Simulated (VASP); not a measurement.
# TaN (Fm-3m) in VASP: vibrations by perturbation theory with PBEsol

Aim: the vibrations by perturbation theory of TaN with PBEsol.

Program: VASP 6.6.1. These are calculated values, not measurements. Logs are shortened: lines on timing, memory, paths and dates and some standing lists are left out, and cuts for length are marked.

### 1 The cell of the first run

Symmetry: Fm-3m, No. 225, cubic system. The conventional cell has a = 4.358 Å, b = 4.358 Å, c = 4.358 Å, α = 90.00°, β = 90.00°, γ = 90.00°. Within 2.9 Å of Ta (site symmetry m-3m) lie 6 N at 2.18 Å. Within 2.9 Å of N (site symmetry m-3m) lie 6 Ta at 2.18 Å.

### 2 Vibrations by perturbation theory, PBEsol

INCAR

```
PREC = Accurate ; ENCUT = 520
EDIFF = 1E-8 ; ISMEAR = -1
SIGMA = 0.1 ; LREAL = False
LASPH = True ; NELM = 80
ALGO = Normal ; ISIF = 2
LWAVE = False ; LCHARG = False
GGA = PS ; IBRION = 8
NSW = 1
```

KPOINTS

```
Automatic mesh
0
Gamma
  12 12 12
```

POSCAR

```
TaN
1.0
    0.0000000000      2.1790000000      2.1790000000
    2.1790000000      0.0000000000      2.1790000000
    2.1790000000      2.1790000000      0.0000000000
Ta N
1 1
Direct
    0.5000000000      0.5000000000      0.5000000000
    0.0000000000      0.0000000000      0.0000000000
```

Potentials or basis: VASP PAW PBE potentials, release 64 (Ta_pv, N).

On the command line:

```bash
> cat potpaw_PBE.64/Ta_pv/POTCAR potpaw_PBE.64/N/POTCAR > POTCAR
> mpirun -np 1 vasp_std > vasp.out
```

OUTCAR:

```text
PREC = Accurate
   ENCUT = 520
   EDIFF = 1E-8
   ISMEAR = -1
   LREAL = False
   LASPH = True
   NELM = 80
   ISIF = 2
   GGA = PS
   IBRION = 8
   NSW = 1

 ion  position               nearest neighbor table
   1  0.500  0.500  0.500-   2 2.18   2 2.18   2 2.18   2 2.18   2 2.18   2 2.18
   2  0.000  0.000  0.000-   1 2.18   1 2.18   1 2.18   1 2.18   1 2.18   1 2.18

  LATTYP: Found a face centered cubic cell.
 ALAT       =     4.3580000000

  Lattice vectors:

 A1 = (   0.0000000000,   2.1790000000,   2.1790000000)
 A2 = (   2.1790000000,   0.0000000000,   2.1790000000)
 A3 = (   2.1790000000,   2.1790000000,   0.0000000000)

Analysis of symmetry for initial positions (statically):
=====================================================================
 Subroutine PRICEL returns:
 Original cell was already a primitive cell.

 Routine SETGRP: Setting up the symmetry group for a
 face centered cubic supercell.

 Subroutine GETGRP returns: Found 48 space group operations
 (whereof 48 operations were pure point group operations)
 out of a pool of 48 trial point group operations.

The static configuration has the point symmetry O_h .

Analysis of symmetry for dynamics (positions and initial velocities):
=====================================================================
 Subroutine PRICEL returns:
 Original cell was already a primitive cell.

 Routine SETGRP: Setting up the symmetry group for a
 face centered cubic supercell.

 Subroutine GETGRP returns: Found 48 space group operations
 (whereof 48 operations were pure point group operations)
 out of a pool of 48 trial point group operations.

The dynamic configuration has the point symmetry O_h .

 Subroutine INISYM returns: Found 48 space group operations
 (whereof 48 operations are pure point group operations),
 and found     1 'primitive' translations

----------------------------------------------------------------------------------------

                                     Primitive cell

  volume of cell :      20.6920

  direct lattice vectors                    reciprocal lattice vectors
     0.000000000  2.179000000  2.179000000    -0.229463056  0.229463056  0.229463056
     2.179000000  0.000000000  2.179000000     0.229463056 -0.229463056  0.229463056
     2.179000000  2.179000000  0.000000000     0.229463056  0.229463056 -0.229463056

  length of vectors
     3.081571352  3.081571352  3.081571352     0.397441672  0.397441672  0.397441672

  position of ions in fractional coordinates (direct lattice)
     0.500000000  0.500000000  0.500000000
     0.000000000  0.000000000  0.000000000

  ion indices of the primitive-cell ions
   primitive index   ion index
                 1           1
                 2           2

----------------------------------------------------------------------------------------

 KPOINTS: Automatic mesh

Automatic generation of k-mesh.
 Grid dimensions read from file:
 generate k-points for:   12   12   12

 Generating k-lattice:

  Cartesian coordinates                     Fractional coordinates (reciprocal lattice)
    -0.019121921  0.019121921  0.019121921     0.083333333  0.000000000  0.000000000
     0.019121921 -0.019121921  0.019121921     0.000000000  0.083333333  0.000000000
     0.019121921  0.019121921 -0.019121921     0.000000000  0.000000000  0.083333333

  Length of vectors
     0.033120139  0.033120139  0.033120139

  Shift w.r.t. Gamma in fractional coordinates (k-lattice)
     0.000000000  0.000000000  0.000000000

 Subroutine IBZKPT returns following result:
 ===========================================

 Found     72 irreducible k-points:

 Following reciprocal coordinates:
            Coordinates               Weight
  0.000000  0.000000  0.000000      1.000000
  0.083333  0.000000  0.000000      8.000000
  0.166667  0.000000  0.000000      8.000000
  0.250000  0.000000  0.000000      8.000000
  0.333333  0.000000  0.000000      8.000000
  0.416667  0.000000  0.000000      8.000000
[... 16 lines left out ...]
  0.500000  0.166667  0.000000     24.000000
 -0.416667  0.166667  0.000000     24.000000
 [... further k-points ...]
   k-points           NKPTS =     72   k-points in BZ     NKDIM =     72   number of bands    NBANDS=     12
   number of dos      NEDOS =    301   number of ions     NIONS =      2
   total plane-waves  NPLWV =  13824
   dimension x,y,z NGX =    24 NGY =   24 NGZ =   24
   dimension x,y,z NGXF=    48 NGYF=   48 NGZF=   48
   ions per type =               1   1
   NGX,Y,Z   is equivalent  to a cutoff of  12.95, 12.95, 12.95 a.u.
   NGXF,Y,Z  is equivalent  to a cutoff of  25.90, 25.90, 25.90 a.u.
 SYSTEM =  unknown system
   PREC   = accura    normal or accurate (medium, high low for compatibility)
   ISTART =      0    job   : 0-new  1-cont  2-samecut
   ICHARG =      2    charge: 1-file 2-atom 10-const
   ISPIN  =      1    spin polarized calculation?
   LNONCOLLINEAR =      F non collinear calculations
   LSORBIT =      F    spin-orbit coupling
   LASPH  =      T    aspherical Exc in radial PAW
   ENCUT  =  520.0 eV  38.22 Ry    6.18 a.u.   5.73  5.73  5.73*2*pi/ulx,y,z
   NELM   =     80;   NELMIN=  2; NELMDL= -5     # of ELM steps
   EDIFF  = 0.1E-07   stopping-criterion for ELM
   LREAL  =      F    real-space projection
   EDIFFG = 0.1E-06   stopping-criterion for IOM
   NSW    =      1    number of steps for IOM
   IBRION =      8    ionic relax: 0-MD 1-quasi-New 2-CG
   NFREE  =      0    steps in history (QN), initial steepest desc. (CG)
   ISIF   =      2    stress and relaxation
   ISYM   =      2    0-nonsym 1-usesym 2-fastsym
   POTIM  = 0.5000    time-step for ionic-motion
   TEBEG  =    0.0;   TEEND  =   0.0 temperature during run
   PSTRESS=    0.0 pullay stress
   NELECT =      16.0000    total number of electrons
   NUPDOWN=      -1.0000    fix difference up-down
   EMIN   =  10.00;   EMAX   =-10.00  energy-range for DOS
   EFERMI =   0.00;   METHOD = LEGACY
   ISMEAR =    -1;   SIGMA  =   0.10  broadening in eV -4-tet -1-fermi 0-gaus
   EFERMI_NEDOS =   21; number of points for ismear=-14 and -15
   IALGO  =     38    algorithm
   IMIX   =      4    mixing-type and parameters
     AMIX     =   0.40;   BMIX     =  1.00
     AMIX_MAG =   1.60;   BMIX_MAG =  1.00
  volume/ion in A,a.u.               =      10.35        69.82
  Fermi-wavevector in a.u.,A,eV,Ry     =   1.502615  2.839530 30.719922  2.257851
  Thomas-Fermi vector in A             =   2.613832
   LORBIT       =      0    0 simple, 1 ext, 2 COOP (PROOUT), +10 PAW based schemes
   GGA     = PS    functional components
   LHFCALC =     F    Hartree Fock is set to
   AEXX    =    0.0000 exact exchange contribution
   IVDW    =     0    specifies the selected vdW correction
   LEPSILON=     F    determine dielectric tensor
   LRPA    =     F    only Hartree local field effects (RPA)
 non-spin polarized calculation
  energy-cutoff  :      520.00
  volume of cell :       20.69
 maximum number of plane-waves:       568
   NGX = 11   NGY = 11   NGZ = 11

--------------------------------------- Ionic step        1  -------------------------------------------

 number of electron      16.0000000 magnetization

 Free energy of the ion-electron system (eV)
  ---------------------------------------------------
  ext. energy  EPLUGINS =         0.00000000
  ---------------------------------------------------
  free energy    TOTEN  =       -23.21873840 eV

  energy without entropy =      -23.18873618  energy(sigma->0) =      -23.20373729

 E-fermi :   9.6531     XC(G=0): -13.7399

 val. band max:        9.6527810029   @ k =  -0.2500   0.4167   0.1667
 cond. band min:       9.6843680344   @ k =   0.2500   0.0833   0.0000
 fundamental gap:      0.0315870315
 Fermi energy:         9.6530939811

 k-point     1 :       0.0000    0.0000    0.0000
  band No.  band energies     occupation
      1     -25.9623      2.00000
      2     -25.9623      2.00000
      3     -25.9623      2.00000
      4      -9.3475      2.00000
      5       5.8132      2.00000
      6       5.8132      2.00000
      7       5.8132      2.00000
      8       7.4823      2.00000
      9       7.4823      2.00000
     10       7.4823      2.00000
     11       9.7208      0.67376
     12       9.7208      0.67376
[... 331 lines left out ...]
 k-point    24 :      -0.4167    0.1667    0.0000
  band No.  band energies     occupation
      1     -26.8181      2.00000
      2     -26.2242      2.00000
      3     -26.0879      2.00000
      4      -6.5348      2.00000
      5      -0.1694      2.00000
      6       2.2154      2.00000
      7       2.3421      2.00000
      8      10.3539      0.00181
      9      11.2807      0.00000
     10      11.4433      0.00000
     11      15.0291      0.00000
     12      17.2625      0.00000

 [... further k-points ...]
[... 5 lines left out ...]
  --------------------------------------------------------------------------------------
  -------------------------------------------------------------------------------------
  Total        0.7300810      0.7300810      0.7300810     -0.0000000      0.0000000      0.0000000
  in kB       56.5301217     56.5301217     56.5301217     -0.0000000      0.0000000      0.0000000
  external PRESSURE =      56.5301217 kB  Pullay stress =       0.0000000 kB

 VOLUME and BASIS-vectors are now :
 -----------------------------------------------------------------------------
  energy-cutoff  :      520.00
  volume of cell :       20.69
      direct lattice vectors                 reciprocal lattice vectors
     0.000000000  2.179000000  2.179000000    -0.229463056  0.229463056  0.229463056
     2.179000000  0.000000000  2.179000000     0.229463056 -0.229463056  0.229463056
     2.179000000  2.179000000  0.000000000     0.229463056  0.229463056 -0.229463056

 POSITION                                       TOTAL-FORCE (eV/Angst)
 -----------------------------------------------------------------------------------
      2.17900      2.17900      2.17900         0.000000      0.000000      0.000000
      0.00000      0.00000      0.00000        -0.000000     -0.000000     -0.000000
 -----------------------------------------------------------------------------------
    total drift:                                0.000000     -0.000000     -0.000000

  FREE ENERGIE OF THE ION-ELECTRON SYSTEM (eV)
  ---------------------------------------------------
  free  energy   TOTEN  =       -23.2187383961 eV

  energy  without entropy=      -23.1887361784  energy(sigma->0) =      -23.20373729

[... ionic steps 2 to 3 ...]

--------------------------------------- Ionic step        4  -------------------------------------------

------------------------ aborting loop because EDIFF is reached ----------------------------------------

[... ionic steps 5 to 6 ...]

--------------------------------------- Ionic step        7  -------------------------------------------

 Free energy of the ion-electron system (eV)
  ---------------------------------------------------
  ---------------------------------------------------
  free energy    TOTEN  =        -0.23385936 eV

  energy without entropy =       -0.23385936

------------------------ aborting loop because EDIFF is reached ----------------------------------------

 INTERNAL STRAIN TENSOR  FOR ION    2  DIRECTION 1   (eV/Angst):
 -----------------------------------------------------------------------------
    -0.08302 -0.00000 -0.00000
    -0.00000  0.04305 -0.00000
     0.00000 -0.00000  0.04305

 INTERNAL STRAIN TENSOR FOR ION    2 for displacements in x,y,z  (eV/Angst):
          X           Y           Z          XY          YZ          ZX
  --------------------------------------------------------------------------------
  x     0.00000     0.00000     0.00000     0.00000     0.00000     0.00000
  y     0.00000     0.00000     0.00000     0.00000     0.00000     0.00000
  z     0.00000     0.00000     0.00000     0.00000     0.00000     0.00000

 SECOND DERIVATIVES (NOT SYMMETRIZED)
 ------------------------------------
               1X          1Y          1Z          2X          2Y          2Z
  1X    -8.726944    0.000000    0.000000    8.726944    0.000000    0.000000
  1Y     0.000000   -8.726944    0.000000    0.000000    8.726944    0.000000
  1Z     0.000000    0.000000   -8.726944    0.000000    0.000000    8.726944
  2X     8.731291    0.000000    0.000000   -8.731291    0.000000    0.000000
  2Y     0.000000    8.731291    0.000000    0.000000   -8.731291    0.000000
  2Z     0.000000    0.000000    8.731291    0.000000    0.000000   -8.731291

 Eigenvectors and eigenvalues of the dynamical matrix
 ----------------------------------------------------

   1 f  =   12.814046 THz    80.513024 2PiTHz  427.430557 cm-1    52.994611 meV
             X         Y         Z           dx          dy          dz
      2.179000  2.179000  2.179000    -0.259142   -0.068053    0.000000
      0.000000  0.000000  0.000000     0.931843    0.244710    0.000000
[... 21 lines left out ...]
   6 f/i=    0.000824 THz     0.005175 2PiTHz    0.027473 cm-1     0.003406 meV
             X         Y         Z           dx          dy          dz
      2.179000  2.179000  2.179000     0.214925   -0.811863    0.472123
      0.000000  0.000000  0.000000     0.059770   -0.225776    0.131295

--------------------------------------------------------------------------------------------------------

 ELASTIC MODULI CONTR FROM IONIC RELAXATION (kBar)
 Direction    XX          YY          ZZ          XY          YZ          ZX
 --------------------------------------------------------------------------------
 XX           0.0000      0.0000      0.0000      0.0000      0.0000      0.0000
 YY           0.0000      0.0000      0.0000      0.0000      0.0000      0.0000
 ZZ           0.0000      0.0000      0.0000      0.0000      0.0000      0.0000
 XY           0.0000      0.0000      0.0000      0.0000      0.0000      0.0000
 YZ           0.0000      0.0000      0.0000      0.0000      0.0000      0.0000
 ZX           0.0000      0.0000      0.0000      0.0000      0.0000      0.0000
 --------------------------------------------------------------------------------
```

Run time: 3.6 min. Hardware: 1 thread of Intel Xeon 8259CL, shared host; peak memory 0.24 GiB.

What came out:

* Highest phonon frequency at Γ: 427 cm⁻¹

Phonon frequencies in cm⁻¹ (negative: imaginary):
| q point | frequencies |
| --- | --- |
| (0.000, 0.000, 0.000) | 0 0 0 427 427 427 |

Caveat: the cell stands under pressure or tension, which shifts response properties; the PAW data sets were made with another functional, which shifts forces and pressure a little; spin-orbit coupling is left out, which moves the levels of the heavy elements.

Refining the calculation:

There is a warning in the output of the VASP run above:

```
Your highest band is occupied at some k-points! Unless you are
performing a calculation for an insulator or semiconductor, without
unoccupied bands, you have included TOO FEW BANDS!! Please increase
the parameter NBANDS in file INCAR to ensure that the highest band
is unoccupied at all k-points. It is always recommended to include
a few unoccupied bands to accelerate the convergence of
molecular-dynamics runs (even for insulators or semiconductors),
since the presence of unoccupied bands improves wavefunction
prediction and helps to suppress 'band-crossings'.
```

With 12 bands the highest one wasn't always empty. A run without an empty band can't tell whether further states should be occupied, and if they should, its results are off.

The run was repeated with this line in the INCAR, all else as before:

```
NBANDS = 18
```

The warning no longer appears.

|  | first run | second run |
| --- | --- | --- |
| lowest mode of the calculated cell (cm⁻¹) | 0 | 0 |
| highest mode of the calculated cell (cm⁻¹) | 427 | 427 |

Here the values hardly move, which could only be known by checking.

Both runs used VASP 6.6.1, the later one in a build with local bug fixes. The second took 140 s on one core of an Intel Xeon Platinum 8375C, on a shared host.
